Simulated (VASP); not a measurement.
# HfS2: quasiparticle gap under strain, part 3 of 5

How does the quasiparticle gap of HfS2 follow strain, and does the starting functional get the slope right? The cell is of the CdI2 type, one of the forms listed for this formula. The start is a computed cell from the Materials Project.

VASP 6.6.1, plane waves and PAW; the level of theory is named at each step.

So far, gap on the k-mesh (eV): step 4 (empty bands) 1.16.

**5. G0W0**

This step: G0W0 on PBE; plane waves and PAW (Hf_sv_GW, S_GW) (VASP 6.6.1).

One pass of GW corrects the levels to first order, with G and W from the starting orbitals.

File INCAR:

```
SYSTEM = HfS2
PREC = Accurate
ENCUT = 330
ISMEAR = 0
SIGMA = 0.01
LREAL = .FALSE.
GGA = PE
NBANDS = 296
LASPH = .TRUE.
ALGO = EVGW0
NELMGW = 1
ENCUTGW = 150
NOMEGA = 48
PRECFOCK = Fast
NBANDSGW = 24
LWAVE = .FALSE.
LCHARG = .FALSE.
```

File POSCAR:

```
HfS2
1.0
    3.6396641800      0.0000000000      0.0000000000
   -1.8198320900      3.1520416411      0.0000000000
    0.0000000000      0.0000000000      6.0555624700
Hf S
1 2
Direct
    0.0000000000      0.0000000000      0.0000000000
    0.3333333333      0.6666666667      0.2388795108
    0.6666666667      0.3333333333      0.7611204892
```

File KPOINTS:

```
Automatic mesh
0
Gamma
6 6 4
0 0 0
```

The projector-augmented-wave data sets are Hf_sv_GW and S_GW (PBE family, release 64).

The run is started by

```bash
mpirun -np 8 vasp_std
```

Log:

```text
[banner, memory and clock lines left out]
running    8 mpi-ranks, on    1 nodes
 distrk:  each k-point on    8 cores,    1 groups
 distr:  one band on    1 cores,    8 groups

 POSCAR found type information on POSCAR HfS
 POSCAR found :  2 types and       3 ions
 [... a notice as in an earlier step ...]

|                                                                             |
|           W    W    AA    RRRRR   N    N  II  N    N   GGGG   !!!           |
|           W    W   A  A   R    R  NN   N  II  NN   N  G    G  !!!           |
|           W    W  A    A  R    R  N N  N  II  N N  N  G       !!!           |
|           W WW W  AAAAAA  RRRRR   N  N N  II  N  N N  G  GGG   !            |
|           WW  WW  A    A  R   R   N   NN  II  N   NN  G    G                |
|           W    W  A    A  R    R  N    N  II  N    N   GGGG   !!!           |
|                                                                             |
|     The default for ENCUTGWSOFT is different in this version of VASP.       |
|     please manually set ENCUTGWSOFT =150 in the INCAR file.                 |
|                                                                             |

 LDA part: xc-table for (Slater+PW92), standard interpolation
 found WAVECAR, reading the header
 POSCAR, INCAR and KPOINTS ok, starting setup
 FFT: planning ... GRIDC
 FFT: planning ... GRID_SOFT
 FFT: planning ... GRID
 reading WAVECAR
 the WAVECAR file was read successfully
 initial charge from wavefunction
 available memory per node:     95.49 GB, setting MAXMEM to     97777

 The Fermi energy was updated, please check that it is located mid-gap
 values below the HOMO (VB) or above the LUMO (CB) will cause erroneous energies
 E-fermi :   4.7117

 calculate exact exchange contribution
 the WAVEDER file was read successfully
|                                                                             |
|           W    W    AA    RRRRR   N    N  II  N    N   GGGG   !!!           |
|           W    W   A  A   R    R  NN   N  II  NN   N  G    G  !!!           |
|           W    W  A    A  R    R  N N  N  II  N N  N  G       !!!           |
|           W WW W  AAAAAA  RRRRR   N  N N  II  N  N N  G  GGG   !            |
|           WW  WW  A    A  R   R   N   NN  II  N   NN  G    G                |
|           W    W  A    A  R    R  N    N  II  N    N   GGGG   !!!           |
|                                                                             |
|     Automatic setting of frequency mesh for GW failed. Frequency mesh       |
|     properly not suitable for determining QP energies. Consider             |
|     increasing number of kpoints.                                           |
|                                                                             |

energies w=
    0.000    0.000    0.931    0.000    1.859    0.000    2.778    0.000
    3.688    0.000    4.584    0.000    5.465    0.000    6.330    0.000
    7.179    0.000    8.012    0.000    8.831    0.000    9.635    0.000
   10.429    0.000   11.213    0.000   11.991    0.000   12.764    0.000
   13.536    0.000   14.311    0.000   15.091    0.000   15.880    0.000
   16.684    0.000   17.505    0.000   18.348    0.000   19.221    0.000
   20.127    0.000   21.077    0.000   22.077    0.000   23.137    0.000
   24.268    0.000   25.486    0.000   26.806    0.000   28.252    0.000
   29.848    0.000   31.628    0.000   33.634    0.000   35.922    0.000
   38.566    0.000   41.667    0.000   45.367    0.000   49.865    0.000
   55.462    0.000   62.624    0.000   72.116    0.000   85.282    0.000
  104.738    0.000  136.313    0.000  196.203    0.000  352.471    0.000
 responsefunction array rank=     304
 LDA part: xc-table for (Slater+PW92), standard interpolation

 min. memory requirement per mpi rank    366.2 MB, per node   2929.9 MB

 allocating   6 responsefunctions rank=   304
 shmem allocating  48 responsefunctions rank=   304
 response function shared by NCSHMEM nodes    1
 Doing            6  frequencies on each core in blocks of           48
NQ=   1    0.0000    0.0000    0.0000,
|.........|.........|.........|.........|.........|.........|.........|.........
 performed       1322000 updates of chi_q(r,r)
[... 15 lines left out ...]
 performed      10973000 updates of chi_q(r,r)
 total number of BLAS operations       7397.66 Gflops
NQ=   6    0.3333    0.1667    0.0000,
|.........|.........|.........|.........|.........|.........|.........|.........
 performed      14000000 updates of chi_q(r,r)
 total number of BLAS operations       9406.54 Gflops
NQ=   7    0.3333    0.3333    0.0000,
|.........|.........|.........|.........|.........|.........|.........|.........
 performed      15606000 updates of chi_q(r,r)
 total number of BLAS operations      10472.64 Gflops
NQ=   8    0.0000    0.0000    0.2500,
|.........|.........|.........|.........|.........|.........|.........|.........
 performed      17212000 updates of chi_q(r,r)
 total number of BLAS operations      11629.43 Gflops
NQ=   9    0.1667   -0.0000    0.2500,
|.........|.........|.........|.........|.........|.........|.........|.........
 performed      19813000 updates of chi_q(r,r)
 total number of BLAS operations      13415.92 Gflops
NQ=  10    0.0000    0.1667    0.2500,
|.........|.........|.........|.........|.........|.........|.........|.........
 performed      22385000 updates of chi_q(r,r)
 total number of BLAS operations      15182.90 Gflops
NQ=  11    0.3333   -0.0000    0.2500,
|.........|.........|.........|.........|.........|.........|.........|.........
 performed      24986000 updates of chi_q(r,r)
 total number of BLAS operations      16920.95 Gflops
NQ=  12    0.0000    0.3333    0.2500,
|.........|.........|.........|.........|.........|.........|.........|.........
 performed      27558000 updates of chi_q(r,r)
 total number of BLAS operations      18640.01 Gflops
NQ=  13    0.5000   -0.0000    0.2500,
|.........|.........|.........|.........|.........|.........|.........|.........
 performed      30159000 updates of chi_q(r,r)
 total number of BLAS operations      20438.72 Gflops
NQ=  14    0.1667    0.1667    0.2500,
|.........|.........|.........|.........|.........|.........|.........|.........
 performed      33186000 updates of chi_q(r,r)
 total number of BLAS operations      22447.60 Gflops
NQ=  15    0.3333    0.1667    0.2500,
|.........|.........|.........|.........|.........|.........|.........|.........
 performed      36213000 updates of chi_q(r,r)
 total number of BLAS operations      24470.45 Gflops
NQ=  16   -0.1667    0.5000    0.2500,
|.........|.........|.........|.........|.........|.........|.........|.........
 performed      39240000 updates of chi_q(r,r)
 total number of BLAS operations      26493.29 Gflops
NQ=  17    0.3333    0.3333    0.2500,
|.........|.........|.........|.........|.........|.........|.........|.........
 performed      41017000 updates of chi_q(r,r)
 total number of BLAS operations      27672.53 Gflops
NQ=  18    0.0000    0.0000    0.5000,
|.........|.........|.........|.........|.........|.........|.........|.........
 performed      42339000 updates of chi_q(r,r)
 total number of BLAS operations      28624.72 Gflops
NQ=  19    0.1667   -0.0000    0.5000,
|.........|.........|.........|.........|.........|.........|.........|.........
 performed      44940000 updates of chi_q(r,r)
 total number of BLAS operations      30497.60 Gflops
NQ=  20    0.3333   -0.0000    0.5000,
|.........|.........|.........|.........|.........|.........|.........|.........
 performed      47541000 updates of chi_q(r,r)
 total number of BLAS operations      32199.75 Gflops
NQ=  21    0.5000   -0.0000    0.5000,
|.........|.........|.........|.........|.........|.........|.........|.........
 performed      49389000 updates of chi_q(r,r)
 total number of BLAS operations      33426.12 Gflops
NQ=  22    0.1667    0.1667    0.5000,
|.........|.........|.........|.........|.........|.........|.........|.........
 performed      51990000 updates of chi_q(r,r)
 total number of BLAS operations      35299.00 Gflops
NQ=  23    0.3333    0.1667    0.5000,
|.........|.........|.........|.........|.........|.........|.........|.........
 performed      55017000 updates of chi_q(r,r)
 total number of BLAS operations      37252.46 Gflops
NQ=  24    0.3333    0.3333    0.5000,
|.........|.........|.........|.........|.........|.........|.........|.........
 performed      56623000 updates of chi_q(r,r)
 total number of BLAS operations      38318.56 Gflops
 resolving degeneracies of screened two electron integrals

 calculate QP shifts <psi_nk| G(iteration)W_0 |psi_nk>: iteration 1
 entering main loop
```

Wall time 28 min (8 MPI ranks of AMD EPYC 7R43, shared host); peak memory 3.1 GiB; 3.2 h of CPU time.

From OUTCAR (step 5):

```text
   k-points           NKPTS =     24   k-points in BZ     NKDIM =    144   number of bands    NBANDS=    296

   NELECT =      24.0000    total number of electrons

 E-fermi :   4.7117

 QP shifts <psi_nk| G(iteration)W_0 |psi_nk>: iteration 1
 for sc-GW calculations column KS-energies equals QP-energies in previous step
 and V_xc(KS)=  KS-energies - (<T + V_ion + V_H > + <T+V_H+V_ion>^1  + <V_x>^1)
 k-point   1 :       0.0000    0.0000    0.0000
  band No.  KS-energies  QP-energies   sigma(KS)   V_xc(KS)     V^pw_x(r,r')   Z            occupation Imag(sigma)
    ...
      9       1.4657       0.6875     -14.3223     -13.2853     -16.5223       0.7504       2.0000       0.4051
     10       4.1024       3.3498     -14.3447     -13.3519     -15.7719       0.7581       2.0000       0.2580
     11       4.1301       3.3994     -14.6280     -13.6702     -15.9472       0.7630       2.0000       0.2351
     12       4.1301       3.3994     -14.6280     -13.6702     -15.9472       0.7630       2.0000       0.2351
     13       6.1767       6.7922     -12.1089     -12.9050      -7.7371       0.7731       0.0000      -0.3313
     14       6.1767       6.7922     -12.1089     -12.9050      -7.7371       0.7731       0.0000      -0.3313
     15       6.7926       7.3526     -11.7234     -12.4527      -7.2155       0.7679       0.0000      -0.3763
     16       9.6164       9.7869      -9.3902      -9.6030      -5.0513       0.8008       0.0000      -0.3270
    ...

 k-point   2 :       0.1667   -0.0000    0.0000
  band No.  KS-energies  QP-energies   sigma(KS)   V_xc(KS)     V^pw_x(r,r')   Z            occupation Imag(sigma)
    ...
      9       1.6165       0.8331     -14.3889     -13.3451     -16.5741       0.7505       2.0000       0.3959
     10       2.5741       1.7681     -13.8415     -12.7790     -15.5103       0.7587       2.0000       0.3133
     11       3.5325       2.8129     -14.2712     -13.3275     -15.6075       0.7626       2.0000       0.2493
     12       4.0935       3.3560     -14.4058     -13.4309     -15.8783       0.7564       2.0000       0.2600
     13       6.0675       6.6008     -11.8424     -12.5313      -7.6572       0.7742       0.0000      -0.3144
     14       6.9207       7.5306     -12.4357     -13.2296      -7.9069       0.7683       0.0000      -0.3730
     15       7.2482       7.8317     -11.9558     -12.7143      -7.3933       0.7693       0.0000      -0.3938
     16       9.2184       9.8420     -11.8904     -12.6879      -7.6006       0.7819       0.0000      -0.3449
    ...

[... 7 parts as in an earlier step ...]

[... 8 further parts left out ...]
```

This step gave:

- quasiparticle gap on the mesh: 2.334 eV
- smallest direct quasiparticle gap on the mesh: 3.185 eV
- gap of the starting orbitals on the mesh: 1.163 eV

GW takes the gap from 1.163 to 2.334 eV. The mesh misses a band edge: at the starting level the path gave a gap 0.02 eV smaller. Spin-orbit coupling is left out. The value holds for 296 bands, ENCUTGW = 150 eV and this mesh, and isn't shown to be converged in them. VASP warns that the automatic setting of its frequency mesh failed and advises more k points, so the value is in doubt.

**6. Ground state of a strained cell, scale 0.98**

This step: PBE; plane waves and PAW (Hf_sv_GW, S_GW) (VASP 6.6.1).

The two in-plane lattice vectors are scaled by 0.98, at the same cutoff, mesh and band count, and the chain is run again.

File INCAR:

```
SYSTEM = HfS2
PREC = Accurate
ENCUT = 330
EDIFF = 1E-08
NELM = 100
ISMEAR = 0
SIGMA = 0.01
LREAL = .FALSE.
ALGO = Normal
GGA = PE
NBANDS = 18
LASPH = .TRUE.
LORBIT = 11
LWAVE = .TRUE.
LCHARG = .FALSE.
KPAR = 8
```

File POSCAR:

```
HfS2
1.0
    3.5668708964      0.0000000000      0.0000000000
   -1.7834354482      3.0890008083      0.0000000000
    0.0000000000      0.0000000000      6.0555624700
Hf S
1 2
Direct
    0.0000000000      0.0000000000      0.0000000000
    0.3333333333      0.6666666667      0.2388795108
    0.6666666667      0.3333333333      0.7611204892
```

KPOINTS is that of step 5.

The run is started by

```bash
mpirun -np 8 vasp_std
```

Log:

```text
[... set-up lines as in an earlier step ...]
 entering main loop
       N       E                     dE             d eps       ncg     rms          rms(c)
DAV:   1     0.124579108469E+03    0.12458E+03   -0.93234E+03   864   0.851E+02
DAV:   2    -0.208472374872E+02   -0.14543E+03   -0.14312E+03  1164   0.234E+02
DAV:   3    -0.280493620200E+02   -0.72021E+01   -0.71842E+01  1146   0.577E+01
DAV:   4    -0.282665997058E+02   -0.21724E+00   -0.21720E+00  1460   0.763E+00
DAV:   5    -0.282681560802E+02   -0.15564E-02   -0.15563E-02  1174   0.648E-01    0.901E+01
DAV:   6    -0.257927273401E+02    0.24754E+01   -0.65046E+00   960   0.122E+01    0.657E+01
DAV:   7    -0.258601672865E+02   -0.67440E-01   -0.38539E+00  1134   0.107E+01    0.444E+00
DAV:   8    -0.256380818097E+02    0.22209E+00   -0.91687E-01   958   0.500E+00    0.418E+00
DAV:   9    -0.256210553275E+02    0.17026E-01   -0.11214E-01  1102   0.189E+00    0.101E+01
DAV:  10    -0.256203697615E+02    0.68557E-03   -0.17895E-02  1122   0.762E-01    0.230E+00
DAV:  11    -0.256204595859E+02   -0.89824E-04   -0.62566E-04  1146   0.158E-01    0.325E-01
DAV:  12    -0.256204458594E+02    0.13726E-04   -0.19516E-04  1082   0.789E-02    0.359E-01
DAV:  13    -0.256204515270E+02   -0.56676E-05   -0.27521E-05  1130   0.309E-02    0.131E-02
DAV:  14    -0.256204519103E+02   -0.38326E-06   -0.16637E-06  1148   0.740E-03    0.205E-02
DAV:  15    -0.256204519999E+02   -0.89639E-07   -0.68956E-07  1110   0.478E-03    0.770E-03
DAV:  16    -0.256204519794E+02    0.20494E-07   -0.88618E-08  1128   0.169E-03    0.774E-04
DAV:  17    -0.256204520231E+02   -0.43635E-07   -0.13373E-08   908   0.689E-04    0.268E-03
DAV:  18    -0.256204520273E+02   -0.42232E-08   -0.70311E-10   602   0.163E-04
   1 F= -.25620452E+02 E0= -.25620452E+02  d E =0.000000E+00
 writing wavefunctions
```

Run time: 15 s. Hardware: 8 MPI ranks; peak memory 1.1 GiB.

Parts of OUTCAR (step 6):

```text
   ENCUT  =  330.0 eV  24.25 Ry    4.92 a.u.   5.28  5.28  8.97*2*pi/ulx,y,z

   NELECT =      24.0000    total number of electrons

 E-fermi :   4.8104

 k-point     1 :       0.0000    0.0000    0.0000
  band No.  band energies     occupation
    ...
      8       1.8095      2.00000
      9       1.8095      2.00000
     10       4.4067      2.00000
     11       4.5907      2.00000
     12       4.5907      2.00000
     13       6.6053      0.00000
     14       6.6053      0.00000
     15       7.1480      0.00000
     16      10.1745      0.00000
     17      10.1745      0.00000
    ...

  Total        2.2831310      2.2831310      1.4394869      0.0000000      0.0000000     -0.0000000
  in kB       54.8253634     54.8253634     34.5667383      0.0000000      0.0000000     -0.0000000
  external PRESSURE =      48.0724884 kB  Pullay stress =       0.0000000 kB

 POSITION                                       TOTAL-FORCE (eV/Angst)
 -----------------------------------------------------------------------------------
      0.00000      0.00000      0.00000         0.000000      0.000000      0.000000
     -0.00000      2.05933      1.44655         0.000000     -0.000000      0.434202
      1.78344      1.02967      4.60901        -0.000000      0.000000     -0.434202
 -----------------------------------------------------------------------------------
    total drift:                               -0.000000     -0.000000     -0.000000

  FREE ENERGIE OF THE ION-ELECTRON SYSTEM (eV)
  ---------------------------------------------------
  free  energy   TOTEN  =       -25.6204520273 eV

  energy  without entropy=      -25.6204520273  energy(sigma->0) =      -25.62045203

[... 3 parts as in an earlier step ...]

[... 13 further parts left out ...]
```

Numbers from this step:

| Property | Result |
| --- | --- |
| free energy (TOTEN) | -25.62 eV |
| Fermi energy | 4.810 eV |
| pressure | 4.807 GPa |
| gap on the k-mesh | 0.9766 eV |
| least direct gap on the k-mesh | 1.939 eV |

The run ends at a pressure of 4.81 GPa, with forces up to 0.43 eV/Å.

**7. Empty bands, scale 0.98**

The empty bands are made again, for the run that follows.

File INCAR:

```
SYSTEM = HfS2
PREC = Accurate
ENCUT = 330
ISMEAR = 0
SIGMA = 0.01
LREAL = .FALSE.
GGA = PE
NBANDS = 296
LASPH = .TRUE.
ALGO = Exact
NELM = 1
LWAVE = .TRUE.
LCHARG = .FALSE.
LOPTICS = .TRUE.
NEDOS = 1000
CSHIFT = 0.1
```

POSCAR is that of step 6.

KPOINTS is that of step 6.

The run is started by

```bash
mpirun -np 8 vasp_std
```

Log:

```text
[... set-up lines as in an earlier step ...]
 entering main loop
       N       E                     dE             d eps       ncg     rms          rms(c)
DIA:   1    -0.256204520246E+02   -0.25620E+02    0.00000E+00     0   0.000E+00
   1 F= -.25620452E+02 E0= -.25620452E+02  d E =-.433251-120
 writing wavefunctions
 optical routines
 imaginary and real dielectric function
 recalculating local potential from charge density
 direction            1
 direction            2
 direction            3
```

The job ended after 19 s (8 MPI ranks; peak memory 1.3 GiB; 2.4 min of CPU time).

Parts of OUTCAR (step 7):

```text
  Total        2.2831460      2.2831460      1.4396210     -0.0000000      0.0000000      0.0000000
  in kB       54.8257218     54.8257218     34.5699581     -0.0000000      0.0000000      0.0000000
  external PRESSURE =      48.0738006 kB  Pullay stress =       0.0000000 kB

 POSITION                                       TOTAL-FORCE (eV/Angst)
 -----------------------------------------------------------------------------------
      0.00000      0.00000      0.00000         0.000000      0.000000      0.000000
     -0.00000      2.05933      1.44655        -0.000000      0.000000      0.434192
      1.78344      1.02967      4.60901         0.000000     -0.000000     -0.434192
 -----------------------------------------------------------------------------------
    total drift:                               -0.000000     -0.000000     -0.000000

  FREE ENERGIE OF THE ION-ELECTRON SYSTEM (eV)
  ---------------------------------------------------
  free  energy   TOTEN  =       -25.6204520246 eV

  energy  without entropy=      -25.6204520246  energy(sigma->0) =      -25.62045202

[... 2 parts as in an earlier step ...]

[... 1 further part left out ...]
[key lines of the parts left out:]
E-fermi :   4.7544
```

**Rerun on a finer frequency grid**

The log of the run of step 5 flags a fault:

```text
|     Automatic setting of frequency mesh for GW failed. Frequency mesh       |
|     properly not suitable for determining QP energies. Consider             |
|     increasing number of kpoints.                                           |
```

The input set NOMEGA = 48 and nothing else about the grid, which reaches 352 eV with a spacing of 0.79 eV near 10 eV. Its first step, 0.93 eV, is too large beside a starting gap of 1.16 eV. The warning suggests more k points, but the grid itself can be refined on the same mesh. Unless CSHIFT is set, fewer frequencies also mean a wider broadening of the response, and a wide broadening shifts the quasiparticle levels.

The cure is more frequencies, with the end of the grid's dense part (OMEGAMAX) set by hand. CSHIFT is fixed as well, or the broadening would change with every grid. After a fresh ground state and empty bands, the GW step runs with these changes:

```diff
-NOMEGA = 48
+NOMEGA = 384
+MAXMEM = 1400
+OMEGAMAX = 30
+CSHIFT = 0.2
```

MAXMEM only caps each rank's memory. All runs of the test:

| run | NOMEGA | OMEGAMAX (eV) | CSHIFT (eV) | spacing near 10 eV (eV) | grid warning | gap (eV) | wall time |
| --- | --- | --- | --- | --- | --- | --- | --- |
| first run | 48 | default | default | 0.79 | yes | 2.334 | 28 min |
| the same again | 48 | default | default | 0.79 | yes | 2.334 | 9.8 min |
| test | 192 | 30 | 0.4 | 0.31 | no | 2.143 | 11 min |
| test | 192 | 30 | 0.2 | 0.31 | no | 2.123 | 11 min |
| rerun | 384 | 30 | 0.2 | 0.15 | no | 2.120 | 14 min |

Doubling the grid from 192 to 384 points moves the gap by 2 meV, and the warning is gone. Halving the broadening from 0.4 to 0.2 eV moves it by 20 meV. The rerun is thus converged in the frequency integration to about 0.02 eV. Differences are taken before rounding. The first run was on 8 MPI ranks of AMD EPYC 7R43 (Zen 3), shared host. The new runs used another build of VASP 6.6.1, on 8 MPI ranks of AMD EPYC (Zen 4) in a virtual machine, shared host.

The quasiparticle gap on this mesh is 2.12 eV, not 2.33 eV: the first grid put it 0.21 eV (10 %) too high. The GW correction to the starting gap is +0.96 eV in place of +1.17 eV. The smallest direct gap goes from 3.19 to 2.94 eV. Any other number above that rests on the quasiparticle levels is still that of the coarse grid. The reruns keep the bands, response cutoff and k mesh of the first, so they say nothing about convergence in those.

(Continued in part 4 of 5.)

[Lines on the potential files, build, host, timing and source positions are cut from VASP's logs without a mark.]

[Logs are printed without paths, hosts, clocks, repeated set-up lines and the standing remarks that a program may print on its own settings, such as how far it seeks lower states.]

[Hosts, paths, dates, database ids (printed as entryN), source tags and the programs' standing remarks are cut or masked in the printed files.]

[Pressures printed for these runs are not shown converged in the cutoff: they can be off by several GPa and have the wrong sign.]

[In band tables of VASP the shares of atoms and orbitals are scaled to a sum of 1 inside the atoms' spheres.]
